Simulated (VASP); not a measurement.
# Converging a slab model of Y(0001), part 4 of 5

Aim: find which settings matter for a slab model of Y(0001), and what they cost.

VASP 6.6.1, plane waves and PAW; the level of theory is named at each step.

So far, highest filled level below the vacuum (eV): step 2 (the base run) 3.25; step 3 (another mesh, mesh points along a 3, k-mesh 3×3×1) 3.36; step 11 (a lower cutoff, ENCUT 210) 3.25.

## (12) A lower cutoff, ENCUT 280

Level of this step: PBEsol; plane waves and PAW (Y_sv) (VASP).

INCAR reads:

```
SYSTEM = Y
PREC = Normal
ENCUT = 280
EDIFF = 1E-06
NELM = 120
ISMEAR = 1
SIGMA = 0.1
LREAL = .FALSE.
ALGO = Normal
GGA = PS
NBANDS = 47
LORBIT = 11
LWAVE = .FALSE.
LCHARG = .FALSE.
KPAR = 4
IDIPOL = 3
LDIPOL = .TRUE.
DIPOL = 0.5 0.5 0.5
LVHAR = .TRUE.
LVACPOTAV = .TRUE.
```

POSCAR reads:

```
Y
1.0
    3.6500000000      0.0000000000      0.0000000000
    1.8250000000      3.1609927238      0.0000000000
    0.0000000000      0.0000000000     35.2024500000
Y
7
Direct
    0.0000000000      0.0000000000      0.2556640234
    0.6666666667      0.6666666667      0.3371093489
    0.0000000000      0.0000000000      0.4185546745
    0.6666666667      0.6666666667      0.5000000000
    0.0000000000      0.0000000000      0.5814453255
    0.6666666667      0.6666666667      0.6628906511
    0.0000000000      0.0000000000      0.7443359766
```

KPOINTS reads:

```
Automatic mesh
0
Gamma
9 9 1
0 0 0
```

The projector-augmented-wave data sets are Y_sv (PBE family, release 64).

The run is started by

```
> mpirun -np 4 vasp_std
```

Output:

```text
[... set-up lines as in an earlier step ...]
 entering main loop
       N       E                     dE             d eps       ncg     rms          rms(c)
DAV:   1     0.315248669144E+03    0.31525E+03   -0.29880E+04  1528   0.948E+02
DAV:   2     0.171868988619E+01   -0.31353E+03   -0.30333E+03  1259   0.273E+02
DAV:   3    -0.420435574979E+02   -0.43762E+02   -0.42733E+02  1856   0.526E+01
DAV:   4    -0.491632382140E+02   -0.71197E+01   -0.70548E+01  1944   0.232E+01
[...]
DAV:  59    -0.459951656667E+02    0.10333E-04   -0.15537E-05  1354   0.112E-02    0.517E-02
DAV:  60    -0.459951650191E+02    0.64755E-06   -0.11439E-05  1376   0.103E-02    0.323E-02
DAV:  61    -0.459951650614E+02   -0.42244E-07   -0.97283E-06  1279   0.627E-03
 [... a notice as in an earlier step ...]

   1 F= -.45995165E+02 E0= -.45992915E+02  d E =-.675089E-02
```

Wall time 88 s (4 MPI ranks of AMD EPYC 7R43, shared host); peak memory 0.87 GiB.

Parts of OUTCAR (step 12):

```text
  Total       -4.7884707     -4.7884707     -4.4368485      0.0000000      0.0000000      0.0000000
  in kB      -18.8894003    -18.8894003    -17.5023325      0.0000000      0.0000000      0.0000000
  external PRESSURE =     -18.4270443 kB  Pullay stress =       0.0000000 kB

 POSITION                                       TOTAL-FORCE (eV/Angst)
 -----------------------------------------------------------------------------------
      0.00000      0.00000      9.00000         0.000000     -0.000000      0.326997
      3.65000      2.10733     11.86707         0.000000     -0.000000     -0.152518
      0.00000      0.00000     14.73415        -0.000000      0.000000      0.022499
      3.65000      2.10733     17.60122        -0.000000      0.000000     -0.000000
      0.00000      0.00000     20.46830        -0.000000      0.000000     -0.022499
      3.65000      2.10733     23.33538         0.000000     -0.000000      0.152518
      0.00000      0.00000     26.20245        -0.000000     -0.000000     -0.326997
 -----------------------------------------------------------------------------------
    total drift:                               -0.000001     -0.000001     -0.000000

  FREE ENERGIE OF THE ION-ELECTRON SYSTEM (eV)
  ---------------------------------------------------
  free  energy   TOTEN  =       -45.9951650614 eV

  energy  without entropy=      -45.9884141674  energy(sigma->0) =      -45.99291476

[... 1 part as in an earlier step ...]

[... 2 further parts left out ...]
[key lines of the parts left out:]
E-fermi :   0.3377
```

This step gave:

- electronic cycles: 61
- free energy (TOTEN): -46.00 eV
- energy at zero smearing: -45.99 eV
- Fermi energy: 0.3377 eV
- vacuum levels: 3.6, 3.6 eV
- work functions of the upper and lower face: 3.262, 3.262 eV
- highest filled level below the vacuum: 3.262 eV

Against the base run its depth below the vacuum changes by +0.01 eV and the energy by +4.3 meV an atom.

## (13) Another smearing width, SIGMA 0.02

The width trades sharpness at the Fermi level against the mesh needed.

Edit INCAR of step 12 so:

```diff
@@ -2,3 +2,3 @@
 PREC = Normal
-ENCUT = 280
+ENCUT = 350
 EDIFF = 1E-06
@@ -6,3 +6,3 @@
 ISMEAR = 1
-SIGMA = 0.1
+SIGMA = 0.02
 LREAL = .FALSE.
```

POSCAR is that of step 12.

KPOINTS is that of step 12.

The run is started by

```
> mpirun -np 4 vasp_std
```

Output:

```text
[... set-up lines as in an earlier step ...]
 entering main loop
       N       E                     dE             d eps       ncg     rms          rms(c)
DAV:   1     0.343482317255E+03    0.34348E+03   -0.32743E+04  1512   0.110E+03
DAV:   2     0.352320937651E+01   -0.33996E+03   -0.32939E+03  1268   0.298E+02
DAV:   3    -0.416998458198E+02   -0.45223E+02   -0.44029E+02  1857   0.551E+01
DAV:   4    -0.491422798930E+02   -0.74424E+01   -0.73700E+01  1944   0.244E+01
[...]
DAV:  68    -0.460210118148E+02   -0.14756E-05   -0.57804E-06  1168   0.739E-03    0.488E-02
DAV:  69    -0.460210097636E+02    0.20511E-05   -0.42210E-06   920   0.505E-03    0.365E-02
DAV:  70    -0.460210088045E+02    0.95908E-06   -0.36404E-06  1016   0.472E-03
 [... a notice as in an earlier step ...]

   1 F= -.46021009E+02 E0= -.46021211E+02  d E =0.606517E-03
```

Elapsed: 2.5 min, on 4 MPI ranks; peak memory 1 GiB.

OUTCAR, selected parts (step 13):

```text
  Total       -4.5177965     -4.5177965     -3.8817231      0.0000000      0.0000000     -0.0000000
  in kB      -17.8216537    -17.8216537    -15.3124924      0.0000000      0.0000000     -0.0000000
  external PRESSURE =     -16.9852666 kB  Pullay stress =       0.0000000 kB

 POSITION                                       TOTAL-FORCE (eV/Angst)
 -----------------------------------------------------------------------------------
      0.00000      0.00000      9.00000         0.000000      0.000000      0.306410
      3.65000      2.10733     11.86707         0.000000     -0.000000     -0.138941
      0.00000      0.00000     14.73415        -0.000000     -0.000000      0.014663
      3.65000      2.10733     17.60122         0.000000     -0.000000      0.000000
      0.00000      0.00000     20.46830        -0.000000     -0.000000     -0.014663
      3.65000      2.10733     23.33538        -0.000000     -0.000000      0.138941
      0.00000      0.00000     26.20245        -0.000000      0.000000     -0.306410
 -----------------------------------------------------------------------------------
    total drift:                               -0.000000     -0.000000     -0.000000

  FREE ENERGIE OF THE ION-ELECTRON SYSTEM (eV)
  ---------------------------------------------------
  free  energy   TOTEN  =       -46.0210088045 eV

  energy  without entropy=      -46.0216153213  energy(sigma->0) =      -46.02121098

[... 2 parts as in an earlier step ...]

[... 1 further part left out ...]
[key lines of the parts left out:]
E-fermi :   0.3665
```

This step gave:

* electronic cycles: 70
* free energy (TOTEN): -46.02 eV
* energy at zero smearing: -46.02 eV
* Fermi energy: 0.3665 eV
* vacuum levels: 3.575, 3.575 eV
* work functions of the upper and lower face: 3.209, 3.209 eV
* highest filled level below the vacuum: 3.209 eV

Against the base run its depth below the vacuum changes by -0.04 eV and the energy by +0.3 meV an atom.

## (14) Another smearing width, SIGMA 0.4

Edit INCAR of step 13 so:

```diff
@@ -6,3 +6,3 @@
 ISMEAR = 1
-SIGMA = 0.02
+SIGMA = 0.4
 LREAL = .FALSE.
```

POSCAR is that of step 13.

KPOINTS is that of step 13.

The run is started by

```
> mpirun -np 4 vasp_std
```

Output:

```text
[... set-up lines as in an earlier step ...]
 entering main loop
       N       E                     dE             d eps       ncg     rms          rms(c)
DAV:   1     0.343472965184E+03    0.34347E+03   -0.32743E+04  1512   0.110E+03
DAV:   2     0.354462451315E+01   -0.33993E+03   -0.32944E+03  1268   0.298E+02
DAV:   3    -0.417089511468E+02   -0.45254E+02   -0.43967E+02  1857   0.552E+01
DAV:   4    -0.491703525485E+02   -0.74614E+01   -0.73849E+01  1944   0.244E+01
[...]
DAV:  45    -0.460706680034E+02   -0.14609E-05   -0.22747E-06  1032   0.517E-03    0.140E-02
DAV:  46    -0.460706690614E+02   -0.10580E-05   -0.49358E-06   960   0.422E-03    0.210E-02
DAV:  47    -0.460706690522E+02    0.91659E-08   -0.11670E-06   762   0.254E-03
 [... a notice as in an earlier step ...]

 -----------------------------------------------------------------------------
|                                                                             |
|               ----> ADVICE to this user running VASP <----                  |
|                                                                             |
|     Your highest band is occupied at some k-points! Unless you are          |
|     performing a calculation for an insulator or semiconductor, without     |
|     unoccupied bands, you have included TOO FEW BANDS!! Please increase     |
|     the parameter NBANDS in file INCAR to ensure that the highest band      |
|     is unoccupied at all k-points. It is always recommended to include      |
|     a few unoccupied bands to accelerate the convergence of                 |
|     molecular-dynamics runs (even for insulators or semiconductors),        |
|     since the presence of unoccupied bands improves wavefunction            |
|     prediction and helps to suppress 'band-crossings'.                      |
|                                                                             |
 -----------------------------------------------------------------------------

   1 F= -.46070669E+02 E0= -.46028616E+02  d E =-.126158E+00
```

Wall time 1.7 min (4 MPI ranks); peak memory 1.1 GiB.

From OUTCAR (step 14):

```text
  Total       -4.4111403     -4.4111403     -3.9144710      0.0000000      0.0000000     -0.0000000
  in kB      -17.4009197    -17.4009197    -15.4416753      0.0000000      0.0000000     -0.0000000
  external PRESSURE =     -16.7478383 kB  Pullay stress =       0.0000000 kB

 POSITION                                       TOTAL-FORCE (eV/Angst)
 -----------------------------------------------------------------------------------
      0.00000      0.00000      9.00000        -0.000000      0.000000      0.332649
      3.65000      2.10733     11.86707        -0.000000     -0.000000     -0.180876
      0.00000      0.00000     14.73415         0.000000     -0.000000      0.037565
      3.65000      2.10733     17.60122         0.000000      0.000000      0.000000
      0.00000      0.00000     20.46830         0.000000     -0.000000     -0.037565
      3.65000      2.10733     23.33538         0.000000      0.000000      0.180876
      0.00000      0.00000     26.20245        -0.000000     -0.000000     -0.332649
 -----------------------------------------------------------------------------------
    total drift:                               -0.000000     -0.000000     -0.000000

  FREE ENERGIE OF THE ION-ELECTRON SYSTEM (eV)
  ---------------------------------------------------
  free  energy   TOTEN  =       -46.0706690522 eV

  energy  without entropy=      -45.9445106185  energy(sigma->0) =      -46.02861624

[... 2 parts as in an earlier step ...]

[... 1 further part left out ...]
[key lines of the parts left out:]
E-fermi :   0.2634
```

Numbers from this step:

| Item | Value |
| --- | --- |
| electronic cycles | 47 |
| free energy (TOTEN) | -46.07 eV |
| energy at zero smearing | -46.03 eV |
| Fermi energy | 0.2634 eV |
| vacuum levels | 3.691, 3.691 eV |
| work functions of the upper and lower face | 3.428, 3.428 eV |
| highest filled level below the vacuum | 3.428 eV |

Against the base run its depth below the vacuum changes by +0.18 eV and the energy by -0.8 meV an atom.

The program warns that the highest band is occupied in this run, so too few bands may distort its numbers.

## (15) All levels side by side

Times are for 4 MPI ranks of AMD EPYC 7R43, shared host. Results by setting:

```
no.                       run  electronic cycles  cutoff used less the lowest (eV)  free energy (TOTEN) (eV)  highest filled level below the vacuum (eV)     time  memory (GiB)
  1                  base run                 62                               140                    -46.03                                       3.248  2.4 min           1.1
  2    series over the cutoff                 72                                 0                    -45.96                                       3.246     71 s          0.68
  3    series over the cutoff                 61                                70                    -46.00                                       3.262     88 s          0.87
  4  series over the smearing                 70                               140                    -46.02                                       3.209  2.5 min           1.0
  5  series over the smearing                 47                               140                    -46.07                                       3.428  1.7 min           1.1
```

## (16) Another level, functional LDA, disp none

This step: LDA; plane waves and PAW (Y_sv) (VASP 6.6.1).

Beside the numerical settings stands the choice of exchange and correlation.

Edit INCAR of step 14 so:

```diff
@@ -6,6 +6,6 @@
 ISMEAR = 1
-SIGMA = 0.4
+SIGMA = 0.1
 LREAL = .FALSE.
 ALGO = Normal
-GGA = PS
+GGA = CA
 NBANDS = 47
```

POSCAR is that of step 14.

KPOINTS is that of step 14.

The run is started by

```
> mpirun -np 4 vasp_std
```

Output:

```text
[banner, memory and clock lines left out]
running    4 mpi-ranks, on    1 nodes
 distrk:  each k-point on    1 cores,    4 groups
 distr:  one band on    1 cores,    1 groups

 POSCAR found type information on POSCAR Y
 POSCAR found :  1 types and       7 ions
 [... a notice as in an earlier step ...]

 LDA part: xc-table for (Slater(with rela. corr.)+CA(PZ))
 , standard interpolation
 POSCAR, INCAR and KPOINTS ok, starting setup
 FFT: planning ... GRIDC
 FFT: planning ... GRID_SOFT
 FFT: planning ... GRID
 WAVECAR not read
 entering main loop
       N       E                     dE             d eps       ncg     rms          rms(c)
DAV:   1     0.342071042471E+03    0.34207E+03   -0.32721E+04  1512   0.110E+03
DAV:   2     0.240963305144E+01   -0.33966E+03   -0.32916E+03  1268   0.298E+02
DAV:   3    -0.426988528474E+02   -0.45108E+02   -0.43899E+02  1857   0.548E+01
[... 19 lines left out ...]
DAV:  23    -0.475048921919E+02   -0.40119E-01   -0.11681E-02  1809   0.214E-01    0.142E+01
DAV:  24    -0.476412642288E+02   -0.13637E+00   -0.29345E-02  1536   0.272E-01    0.154E+01
DAV:  25    -0.476401431986E+02    0.11210E-02   -0.47173E-03  1552   0.292E-01    0.154E+01
DAV:  26    -0.496527258596E+02   -0.20126E+01   -0.22781E+00  1489   0.269E+00    0.290E+01
DAV:  27    -0.496312111621E+02    0.21515E-01   -0.18068E-01  1545   0.826E-01    0.293E+01
DAV:  28    -0.493269998294E+02    0.30421E+00   -0.30991E-02  1568   0.372E-01    0.278E+01
DAV:  29    -0.484029875574E+02    0.92401E+00   -0.45534E-01  1540   0.162E+00    0.218E+01
DAV:  30    -0.470220702770E+02    0.13809E+01   -0.28099E+00  1592   0.245E+00    0.595E+00
[...]
DAV:  54    -0.469456176801E+02   -0.33764E-04   -0.43583E-05  1608   0.265E-02    0.197E-01
DAV:  55    -0.469456069098E+02    0.10770E-04   -0.56730E-05  1477   0.194E-02    0.169E-01
DAV:  56    -0.469455646780E+02    0.42232E-04   -0.29636E-04  1347   0.339E-02    0.135E-01
DAV:  57    -0.469455608342E+02    0.38437E-05   -0.25805E-05  1536   0.147E-02    0.132E-01
DAV:  58    -0.469455532503E+02    0.75840E-05   -0.75127E-06  1257   0.778E-03    0.120E-01
DAV:  59    -0.469455388381E+02    0.14412E-04   -0.34355E-05  1488   0.234E-02    0.738E-02
DAV:  60    -0.469455403059E+02   -0.14678E-05   -0.20773E-05  1672   0.182E-02    0.535E-02
DAV:  61    -0.469455431304E+02   -0.28245E-05   -0.57688E-06  1138   0.945E-03    0.278E-02
DAV:  62    -0.469455454546E+02   -0.23242E-05   -0.35469E-06  1112   0.750E-03    0.159E-02
DAV:  63    -0.469455475845E+02   -0.21299E-05   -0.11619E-06   851   0.384E-03    0.119E-02
DAV:  64    -0.469455492955E+02   -0.17110E-05   -0.84470E-07   840   0.297E-03    0.906E-03
DAV:  65    -0.469455501071E+02   -0.81162E-06   -0.40208E-07   734   0.294E-03
 [... a notice as in an earlier step ...]

   1 F= -.46945550E+02 E0= -.46943927E+02  d E =-.487013E-02
```

The job ended after 2.2 min (4 MPI ranks; peak memory 0.91 GiB).

OUTCAR, selected parts (step 16):

```text
   NELECT =      77.0000    total number of electrons

 E-fermi :   0.2121

 k-point     1 :       0.0000    0.0000    0.0000
  band No.  band energies     occupation
    ...
     31      -3.6504      2.00000
     32      -3.1346      2.00000
     33      -2.5346      2.00000
     34      -2.0201      2.00000
     35      -1.7544      2.00000
     36       0.3469     -0.06694
     37       0.3515     -0.06393
     38       0.9326     -0.00000
     39       0.9999     -0.00000
     40       1.0833     -0.00000
    ...

  Total       -6.8192981     -6.8192981     -6.2394552      0.0000000      0.0000000     -0.0000000
  in kB      -26.9005407    -26.9005407    -24.6131957      0.0000000      0.0000000     -0.0000000
  external PRESSURE =     -26.1380923 kB  Pullay stress =       0.0000000 kB

 POSITION                                       TOTAL-FORCE (eV/Angst)
 -----------------------------------------------------------------------------------
      0.00000      0.00000      9.00000        -0.000000     -0.000000      0.463600
      3.65000      2.10733     11.86707        -0.000000      0.000000     -0.168028
      0.00000      0.00000     14.73415        -0.000000      0.000000      0.023616
      3.65000      2.10733     17.60122         0.000000      0.000000      0.000000
      0.00000      0.00000     20.46830        -0.000000      0.000000     -0.023616
      3.65000      2.10733     23.33538        -0.000000      0.000000      0.168028
      0.00000      0.00000     26.20245        -0.000000     -0.000000     -0.463600
 -----------------------------------------------------------------------------------
    total drift:                               -0.000000     -0.000000     -0.000000

  FREE ENERGIE OF THE ION-ELECTRON SYSTEM (eV)
  ---------------------------------------------------
  free  energy   TOTEN  =       -46.9455501071 eV

  energy  without entropy=      -46.9406799770  energy(sigma->0) =      -46.94392673

 vacuum level on the upper side and lower side of the slab         3.579         3.579

[... 9 parts as in an earlier step ...]

[... 9 further parts left out ...]
```

The PAW data sets were made with PBE, though LDA sets exist; this is a small mismatch.

Numbers from this step:

```yaml
electronic_cycles: 65
free_energy_toten: -46.95 eV
energy_at_zero_smearing: -46.94 eV
fermi_energy: 0.2121 eV
vacuum_levels: 3.579, 3.579 eV
work_functions_of_the_upper_and_lower_face: 3.367, 3.367 eV
highest_filled_level_below_the_vacuum: 3.367 eV
```

Force by atom:

| atom | x (eV/Å) | y (eV/Å) | z (eV/Å) | size |
| --- | --- | --- | --- | --- |
| Y1 | 0.000 | 0.000 | 0.464 | 0.464 |
| Y2 | 0.000 | 0.000 | -0.168 | 0.168 |
| Y3 | 0.000 | 0.000 | 0.024 | 0.024 |
| Y4 | 0.000 | 0.000 | 0.000 | 0.000 |
| Y5 | 0.000 | 0.000 | -0.024 | 0.024 |
| Y6 | 0.000 | 0.000 | 0.168 | 0.168 |
| Y7 | 0.000 | 0.000 | -0.464 | 0.464 |

Against the base run its depth below the vacuum changes by +0.12 eV.

## A check: too few bands and LASPH was left off

The log of the single point in step 14 has this warning:

```text
|               ----> ADVICE to this user running VASP <----                  |
|     Your highest band is occupied at some k-points! Unless you are          |
|     performing a calculation for an insulator or semiconductor, without     |
|     unoccupied bands, you have included TOO FEW BANDS!! Please increase     |
|     the parameter NBANDS in file INCAR to ensure that the highest band      |
|     is unoccupied at all k-points. It is always recommended to include      |
|     a few unoccupied bands to accelerate the convergence of                 |
|     molecular-dynamics runs (even for insulators or semiconductors),        |
|     since the presence of unoccupied bands improves wavefunction            |
|     prediction and helps to suppress 'band-crossings'.                      |
```

With 47 bands, the top one holds electrons at some k points. With no empty band above it, the run can't tell whether further states should hold some too. If they should, the Fermi level and all that follows from it are off.

The input of the same run doesn't set LASPH, which is off by default. Inside the PAW spheres, exchange and correlation then miss part of what the density's non-spherical shape contributes. That usually matters most for d and f shells, such as those of Y, and VASP doesn't warn of it.

The log of the same run has this warning:

```text
|     Did not find any points to average over, which means that no vacuum     |
|     field-free region was found. Please increase the size of  your cell     |
|     in the dimension of the dipole correction to obtain accurate            |
|     workfunction values.                                                    |
```

Levels are measured from the potential in the vacuum, so it has to be flat there. Widening the vacuum shows whether it was wide enough.

The rerun has more bands, turns LASPH on and has 16 Å more vacuum, with the slab unchanged. Changes to INCAR:

```diff
-NBANDS = 47
+NBANDS = 72
+LASPH = .TRUE.
```

Started by `mpirun -np 4 vasp_std`, it ends with:

```text
DAV:  63    -0.460703122964E+02   -0.64121E-05   -0.26701E-05  2456   0.138E-02    0.184E-01
DAV:  64    -0.460702925920E+02    0.19704E-04   -0.27655E-05  2360   0.134E-02    0.114E-01
DAV:  65    -0.460702918608E+02    0.73128E-06   -0.83021E-06  2296   0.834E-03
```

Before and after:

| run | bands | LASPH | cell height (Å) | work function, upper face (eV) | wall time |
| --- | --- | --- | --- | --- | --- |
| first run | 47 | off | 35.2 | 3.428 | 1.7 min |
| the same again | 47 | off | 35.2 | 3.428 | 1.9 min |
| test | 64 | on | 43.2 | 3.430 | 4.1 min |
| rerun | 72 | on | 51.2 | 3.427 | 7.4 min |

The last step of the series changes these results by at most 0.004 eV, which is about how well the rerun is converged in these settings. The warning on the bands is gone from the rerun's log. The rerun's log still has the warning on the vacuum. The first run was on 4 MPI ranks of AMD EPYC 7R43 (Zen 3), shared host. The new runs used another build of VASP 6.6.1, on 4 MPI ranks of AMD EPYC (Zen 3) in a virtual machine, shared host.

The work function at the upper face goes from 3.428 to 3.427 eV (0.0 %). The other numbers above are still those of the first settings.

[end of part 4 of 5]

[Lines on the potential files, build, host, timing and source positions are cut from VASP's logs without a mark.]

[Logs are printed without paths, hosts, clocks, repeated set-up lines and the standing remarks that a program may print on its own settings, such as how far it seeks lower states.]

[Hosts, paths, dates, database ids (printed as entryN), source tags and the programs' standing remarks are cut or masked in the printed files.]

[Runs that stopped without an error message from VASP are left out.]

[In band tables of VASP the shares of atoms and orbitals are scaled to a sum of 1 inside the atoms' spheres.]
